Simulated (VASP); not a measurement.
# SbW2 (Fm-3m) in VASP: further runs, part 2 of 2

VASP 6.6.1. Earlier steps stand in the parts before.

## Step 4: Band structure, r2SCAN

INCAR reads:

```
PREC = Accurate ; ENCUT = 520
EDIFF = 1E-7 ; ISMEAR = -1
SIGMA = 0.05 ; LREAL = False
LASPH = True ; NELM = 100
ALGO = Normal ; ISIF = 2
LWAVE = False ; LCHARG = False
LMAXMIX = 4 ; METAGGA = R2SCAN
LMIXTAU = True ; NBANDS = 24
```

KPOINTS reads:

```
Automatic mesh
0
Gamma
  5 5 5
```

POSCAR reads:

```
SbW2
1.0
    0.0000000000      3.1330100000      3.1330100000
    3.1330100000      0.0000000000      3.1330100000
    3.1330100000      3.1330100000      0.0000000000
Sb W
1 2
Direct
    0.5000000000      0.5000000000      0.5000000000
    0.2500000000      0.2500000000      0.2500000000
    0.7500000000      0.7500000000      0.7500000000
```

KPOINTS_OPT reads:

```
path GXWKGLUWLK,UX
20
line-mode
reciprocal
 0.0000000000  0.0000000000  0.0000000000  G
 0.5000000000  0.0000000000  0.5000000000  X

 0.5000000000  0.0000000000  0.5000000000  X
 0.5000000000  0.2500000000  0.7500000000  W

 0.5000000000  0.2500000000  0.7500000000  W
 0.3750000000  0.3750000000  0.7500000000  K

 0.3750000000  0.3750000000  0.7500000000  K
 0.0000000000  0.0000000000  0.0000000000  G

 0.0000000000  0.0000000000  0.0000000000  G
 0.5000000000  0.5000000000  0.5000000000  L

 0.5000000000  0.5000000000  0.5000000000  L
 0.6250000000  0.2500000000  0.6250000000  U

 0.6250000000  0.2500000000  0.6250000000  U
 0.5000000000  0.2500000000  0.7500000000  W

 0.5000000000  0.2500000000  0.7500000000  W
 0.5000000000  0.5000000000  0.5000000000  L

 0.5000000000  0.5000000000  0.5000000000  L
 0.3750000000  0.3750000000  0.7500000000  K

 0.6250000000  0.2500000000  0.6250000000  U
 0.5000000000  0.0000000000  0.5000000000  X
```

Potentials or basis: VASP PAW PBE potentials, release 64 (Sb, W_sv).

The run is started by

```bash
$ cat potpaw_PBE.64/Sb/POTCAR potpaw_PBE.64/W_sv/POTCAR > POTCAR
$ mpirun -np 1 vasp_std > vasp.out
```

OUTCAR:

```text
PREC = Accurate
   ENCUT = 520
   EDIFF = 1E-7
   ISMEAR = -1
   LREAL = False
   LASPH = True
   NELM = 100
   ISIF = 2
   METAGGA = R2SCAN

 ion  position               nearest neighbor table
   1  0.500  0.500  0.500-   2 2.71   2 2.71   2 2.71   3 2.71   3 2.71   3 2.71   3 2.71   2 2.71

   2  0.250  0.250  0.250-   1 2.71   1 2.71   1 2.71   1 2.71   3 3.13   3 3.13   3 3.13   3 3.13
                             3 3.13   3 3.13
   3  0.750  0.750  0.750-   1 2.71   1 2.71   1 2.71   1 2.71   2 3.13   2 3.13   2 3.13   2 3.13
                             2 3.13   2 3.13

  LATTYP: Found a face centered cubic cell.
 ALAT       =     6.2660200000

  Lattice vectors:

 A1 = (   0.0000000000,   3.1330100000,   3.1330100000)
 A2 = (   3.1330100000,   0.0000000000,   3.1330100000)
 A3 = (   3.1330100000,   3.1330100000,   0.0000000000)

Analysis of symmetry for initial positions (statically):
=====================================================================
 Subroutine PRICEL returns:
 Original cell was already a primitive cell.

 Routine SETGRP: Setting up the symmetry group for a
 face centered cubic supercell.

 Subroutine GETGRP returns: Found 48 space group operations
[... 151 lines left out ...]
  energy without entropy =     -123.66579665  energy(sigma->0) =     -123.69003648

 E-fermi :   9.2285     XC(G=0): -12.6054

 val. band max:        9.2049662548   @ k =  -0.4000   0.4000   0.2000
 cond. band min:       9.2606944976   @ k =  -0.4000   0.4000   0.0000
 fundamental gap:      0.0557282428
 Fermi energy:         9.2285387807

 k-point     1 :       0.0000    0.0000    0.0000
  band No.  band energies     occupation
      1     -66.7388      2.00000
      2     -66.7035      2.00000
      3     -30.4107      2.00000
      4     -30.4107      2.00000
      5     -30.4107      2.00000
      6     -30.2057      2.00000
[... 259 lines left out ...]
     23      15.8551      0.00000
     24      16.2876      0.00000

------------------------ aborting loop because EDIFF is reached ----------------------------------------

  FORCE on cell =-STRESS in cart. coord.  units (eV):
  Direction    XX          YY          ZZ          XY          YZ          ZX
  --------------------------------------------------------------------------------------
  -------------------------------------------------------------------------------------
  Total       -0.7286000     -0.7286000     -0.7286000      0.0000000      0.0000000     -0.0000000
  in kB      -18.9794856    -18.9794856    -18.9794856      0.0000000      0.0000000     -0.0000000
  external PRESSURE =     -18.9794856 kB  Pullay stress =       0.0000000 kB

 VOLUME and BASIS-vectors are now :
 -----------------------------------------------------------------------------
  energy-cutoff  :      520.00
  volume of cell :       61.51
      direct lattice vectors                 reciprocal lattice vectors
     0.000000000  3.133010000  3.133010000    -0.159590937  0.159590937  0.159590937
     3.133010000  0.000000000  3.133010000     0.159590937 -0.159590937  0.159590937
     3.133010000  3.133010000  0.000000000     0.159590937  0.159590937 -0.159590937

 POSITION                                       TOTAL-FORCE (eV/Angst)
 -----------------------------------------------------------------------------------
      3.13301      3.13301      3.13301        -0.000000     -0.000000     -0.000000
      1.56651      1.56651      1.56651        -0.000000      0.000000     -0.000000
      4.69951      4.69951      4.69951         0.000000     -0.000000      0.000000
 -----------------------------------------------------------------------------------
    total drift:                                0.000000      0.000000      0.000000

  FREE ENERGIE OF THE ION-ELECTRON SYSTEM (eV)
  ---------------------------------------------------
  free  energy   TOTEN  =      -123.7142763023 eV

  energy  without entropy=     -123.6657966482  energy(sigma->0) =     -123.69003648
```

OSZICAR:

```text
N       E                     dE             d eps       ncg     rms          rms(c)
DAV:   1     0.253043737338E+03    0.25304E+03   -0.18829E+04   496   0.144E+03
DAV:   2    -0.119288106146E+03   -0.37233E+03   -0.36062E+03   560   0.447E+02
DAV:   3    -0.132382183950E+03   -0.13094E+02   -0.12785E+02   608   0.847E+01
DAV:   4    -0.132586687817E+03   -0.20450E+00   -0.20436E+00   544   0.121E+01
DAV:   5    -0.132591729695E+03   -0.50419E-02   -0.50418E-02   584   0.189E+00    0.225E+01
DAV:   6    -0.123702822260E+03    0.88889E+01   -0.50154E+00   512   0.210E+01    0.512E+00
DAV:   7    -0.123411324807E+03    0.29150E+00   -0.59957E-01   568   0.520E+00    0.260E+00
DAV:   8    -0.124043030183E+03   -0.63171E+00   -0.51722E-01   520   0.554E+00    0.717E-01
DAV:   9    -0.123667844881E+03    0.37519E+00   -0.34372E-01   496   0.451E+00    0.443E-01
DAV:  10    -0.123700086503E+03   -0.32242E-01   -0.79712E-02   496   0.175E+00    0.314E-01
[... 184 further cycles ...]
DAV:   9    -0.545178739019E+04   -0.94014E-08      456
       N       E                     dE             ncg
DAV:   1    -0.155677283325E+04   -0.11901E+05      512
DAV:   2    -0.532592736349E+04   -0.37692E+04      552
DAV:   3    -0.545182780856E+04   -0.12590E+03      600
DAV:   4    -0.545405070255E+04   -0.22229E+01      544
DAV:   5    -0.545410160833E+04   -0.50906E-01      568
DAV:   6    -0.545410458559E+04   -0.29773E-02      624
DAV:   7    -0.545410460088E+04   -0.15291E-04      592
DAV:   8    -0.545410460154E+04   -0.66422E-06      608
DAV:   9    -0.545410460155E+04   -0.10151E-07      448
```

stdout:

```text
POSCAR found type information on POSCAR SbW
 POSCAR found :  2 types and       3 ions
 scaLAPACK will be used
 -----------------------------------------------------------------------------
|                                                                             |
|                                                                             |
|     You enforced a specific xc type in the INCAR file but a different [...] |
|     I HOPE YOU KNOW WHAT YOU ARE DOING!                                     |
|                                                                             |
 -----------------------------------------------------------------------------

 LDA part: xc-table for (None), standard interpolation
 POSCAR, INCAR and KPOINTS ok, starting setup
 FFT: planning ... GRIDC
 FFT: planning ... GRID_SOFT
 FFT: planning ... GRID
 WAVECAR not read
 entering main loop
 Start KPOINTS_OPT (optional k-point list driver)
k-point batch [1-10\200]
k-point batch [11-20\200]
k-point batch [21-30\200]
k-point batch [31-40\200]
k-point batch [41-50\200]
k-point batch [51-60\200]
[... 12 lines left out ...]
k-point batch [181-190\200]
k-point batch [191-200\200]
```

Wall time 6.5 min (1 thread of Intel Xeon Platinum 8559C (Emerald Rapids), shared host); peak memory 0.21 GiB.

What came out:

| Item | Value |
| --- | --- |
| Free energy | -123.7143 eV |
| Pressure | -1.9 GPa |
| Band gap along the path | none (metal or under the smearing width) |

Levels at the corners of the path, in eV from the Fermi level:
```
point  band 14  band 15  band 16  band 17  band 18  band 19  band 20  band 21
    Γ    -3.25     1.24     1.83     1.83     1.83     3.63     3.63     4.66
    X    -2.75    -2.67     0.19     0.19     0.53     0.53     1.99     3.49
    X    -2.75    -2.67     0.19     0.19     0.53     0.53     1.99     3.49
    W    -2.05    -2.05    -0.21    -0.21     0.35     0.82     1.14     3.62
    W    -2.05    -2.05    -0.21    -0.21     0.35     0.82     1.14     3.62
    K    -2.21    -1.92    -0.21     0.05     0.40     0.55     1.30     3.64
    K    -2.21    -1.92    -0.21     0.05     0.40     0.55     1.30     3.64
    Γ    -3.25     1.24     1.83     1.83     1.83     3.63     3.63     4.66
    Γ    -3.25     1.24     1.83     1.83     1.83     3.63     3.63     4.66
    L    -1.54    -0.78    -0.76    -0.50    -0.50    -0.27    -0.27     4.78
    L    -1.54    -0.78    -0.76    -0.50    -0.50    -0.27    -0.27     4.78
    U    -2.21    -1.92    -0.21     0.05     0.40     0.55     1.30     3.64
    U    -2.21    -1.92    -0.21     0.05     0.40     0.55     1.30     3.64
    W    -2.05    -2.05    -0.21    -0.21     0.35     0.82     1.14     3.62
    W    -2.05    -2.05    -0.21    -0.21     0.35     0.82     1.14     3.62
    L    -1.54    -0.78    -0.76    -0.50    -0.50    -0.27    -0.27     4.78
    L    -1.54    -0.78    -0.76    -0.50    -0.50    -0.27    -0.27     4.78
    K    -2.21    -1.92    -0.21     0.05     0.40     0.55     1.30     3.64
    U    -2.21    -1.92    -0.21     0.05     0.40     0.55     1.30     3.64
    X    -2.75    -2.67     0.19     0.19     0.53     0.53     1.99     3.49
```

Caveat: the PAW data sets were made with another functional, which shifts forces and pressure a little; spin-orbit coupling is left out, which moves the levels of the heavy elements.

## Step 5: The reference run

An earlier run on the cell as given: functional PBE; potentials or basis VASP PAW PBE potentials, release 64 (Sb, W_sv); cutoff 520 eV; k mesh 7 × 7 × 7; occupations fermi-dirac, width 0.05 eV; no spin polarisation.

* Pressure: 0.2 GPa
* Band gap on the k mesh: none (metal or under the smearing width)

## Step 6: Summary

| task | level | spin | U | k mesh | smearing | pressure (GPa) |
| --- | --- | --- | --- | --- | --- | --- |
| band structure | r2SCAN+D4+U | SOC, no magnetisation | W d U = 3 eV | 5 × 5 × 5 | methfessel-paxton 0.1 eV | 0.2 |
| electric field gradients | r2SCAN | off | - | 7 × 7 × 7 | fermi-dirac 0.02 eV | -2.7 |
| band structure | r2SCAN | off | - | 5 × 5 × 5 | fermi-dirac 0.05 eV | -1.9 |
| single point | PBE | off | - | 7 × 7 × 7 | fermi-dirac 0.05 eV | 0.2 |

Alike in all rows: potentials or basis VASP PAW PBE potentials, release 64 (Sb, W_sv); cell as given; cutoff (eV) 520.

The pressure there spans -2.7 GPa (r2SCAN) to 0.2 GPa (r2SCAN+D4+U); a positive pressure means that this level wants a larger cell, a negative one a smaller.

Caveats: the PAW data sets were made with another functional, which shifts forces and pressure a little (some runs); the U is typed as a test and isn't derived for this compound (some runs); the bands computed are all filled at some k points, so no gap is given (some runs); spin-orbit coupling is left out, which moves the levels of the heavy elements (some runs).

Absolute energies hang on the potentials; compare differences alone.

Follow-up:

The output of one of the VASP runs behind these results (SbW2, r2SCAN, 7×7×7 mesh; its input isn't in this part, but step 6 uses its results) holds a warning:

```
Your highest band is occupied at some k-points! Unless you are
performing a calculation for an insulator or semiconductor, without
unoccupied bands, you have included TOO FEW BANDS!! Please increase
the parameter NBANDS in file INCAR to ensure that the highest band
is unoccupied at all k-points. It is always recommended to include
a few unoccupied bands to accelerate the convergence of
molecular-dynamics runs (even for insulators or semiconductors),
since the presence of unoccupied bands improves wavefunction
prediction and helps to suppress 'band-crossings'.
```

With 20 bands the highest one wasn't always empty. A run without an empty band can't tell whether further states should be occupied, and if they should, its results are off.

The run was repeated with this line in the INCAR, all else as before:

```
NBANDS = 28
```

The warning no longer appears.

|  | first run | second run |
| --- | --- | --- |
| pressure (GPa) | -2.73 | -2.73 |

Here the values hardly move, which could only be known by checking.

Both runs used VASP 6.6.1, the later one in a build with local bug fixes. The second took 173 s on one core of an Intel Xeon 6975P-C, on a shared host.
